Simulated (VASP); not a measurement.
AgOs4:

```xyz
5
Lattice="-2.6750 2.6750 2.6750 2.6750 -2.6750 2.6750 2.6750 2.6750 -2.6750" Properties=species:S:1:pos:R:3 pbc="T T T"
Ag    0.0000    0.0000    0.0000
Os    1.3375    1.3375   -1.3375
Os   -1.3375    1.3375    1.3375
Os    1.3375    1.3375    1.3375
Os    1.3375   -1.3375    1.3375
```

- Program: VASP 6.6.1
- Task: relaxation of cell and atoms
- Functional: PBE
- Potentials or basis: VASP PAW PBE potentials, release 64 (Ag, Os)
- Cutoff: 600 eV
- k mesh: 4 × 4 × 4
- Occupations: gaussian, width 0.1 eV
- Spin: no spin polarisation

At the start: pressure 60.0 GPa; volume 15.31 Å³/atom.

Task: How do energy, volume and symmetry change on relaxing?

Result: Over 5 steps the energy falls by 489.7 meV/atom and the volume is 18.46 Å³/atom (+20.5 %); space group Im-3m (No. 229, to 0.05 Å).

The path:
```csv
step,energy change (eV),largest force (eV/Å),pressure (GPa),volume (Å³)
1,0.0000,0.0000,59.97,76.57
2,7.4901,0.0000,-26.40,159.27
3,-2.3328,0.0000,-8.25,96.59
4,-2.4399,0.0000,-2.37,93.43
5,-2.4485,0.0000,0.04,92.29
```

Final structure:
```
Ag Os
1.0
    -2.84682    2.84682    2.84682
     2.84682   -2.84682    2.84682
     2.84682    2.84682   -2.84682
Ag Os
1 4
Direct
  0.00000 0.00000 0.00000
  0.00000 0.00000 0.50000
  0.50000 0.00000 0.00000
  0.50000 0.50000 0.50000
  0.00000 0.50000 0.00000
```

Caveat: the k points lie up to 0.39 Å⁻¹ apart in the final cell; the volume moved by over 15 % at a fixed basis, so the end points are rough.

Cost: the PBE cell relaxation behind this (5 atoms in its input) took 1.9 min of wall time on one MPI rank of Intel Xeon Platinum 8488C (Sapphire Rapids). Command: `mpirun -np 1 vasp_std > vasp.out`. The host was shared with other jobs.

Checking the settings:

There is a warning in the output of the VASP run above:

```
Your highest band is occupied at some k-points! Unless you are
performing a calculation for an insulator or semiconductor, without
unoccupied bands, you have included TOO FEW BANDS!! Please increase
the parameter NBANDS in file INCAR to ensure that the highest band
is unoccupied at all k-points. It is always recommended to include
a few unoccupied bands to accelerate the convergence of
molecular-dynamics runs (even for insulators or semiconductors),
since the presence of unoccupied bands improves wavefunction
prediction and helps to suppress 'band-crossings'.
```

With 25 bands the highest one wasn't always empty. A run without an empty band can't tell whether further states should be occupied, and if they should, its results are off.

The run was repeated with this line in the INCAR, all else as before:

```
NBANDS = 35
```

The warning no longer appears.

|  | first run | second run |
| --- | --- | --- |
| energy per atom, σ → 0 (eV) | -7.1460 | -7.1492 |
| relaxed volume per atom (Å³) | 18.46 | 18.45 |

With the change the energy per atom falls by 0.0032 eV. As far as this setting goes, the second run's values are the better ones. But the second run ends far from its input cell, whose plane waves it kept, so it should be relaxed again from there. The other settings and the input cell are as before, and weren't tested.

Both runs used VASP 6.6.1, the later one in a build with local bug fixes that don't change this comparison. The second took 133 s on one core of an Intel Xeon Platinum 8259CL, on a shared host.
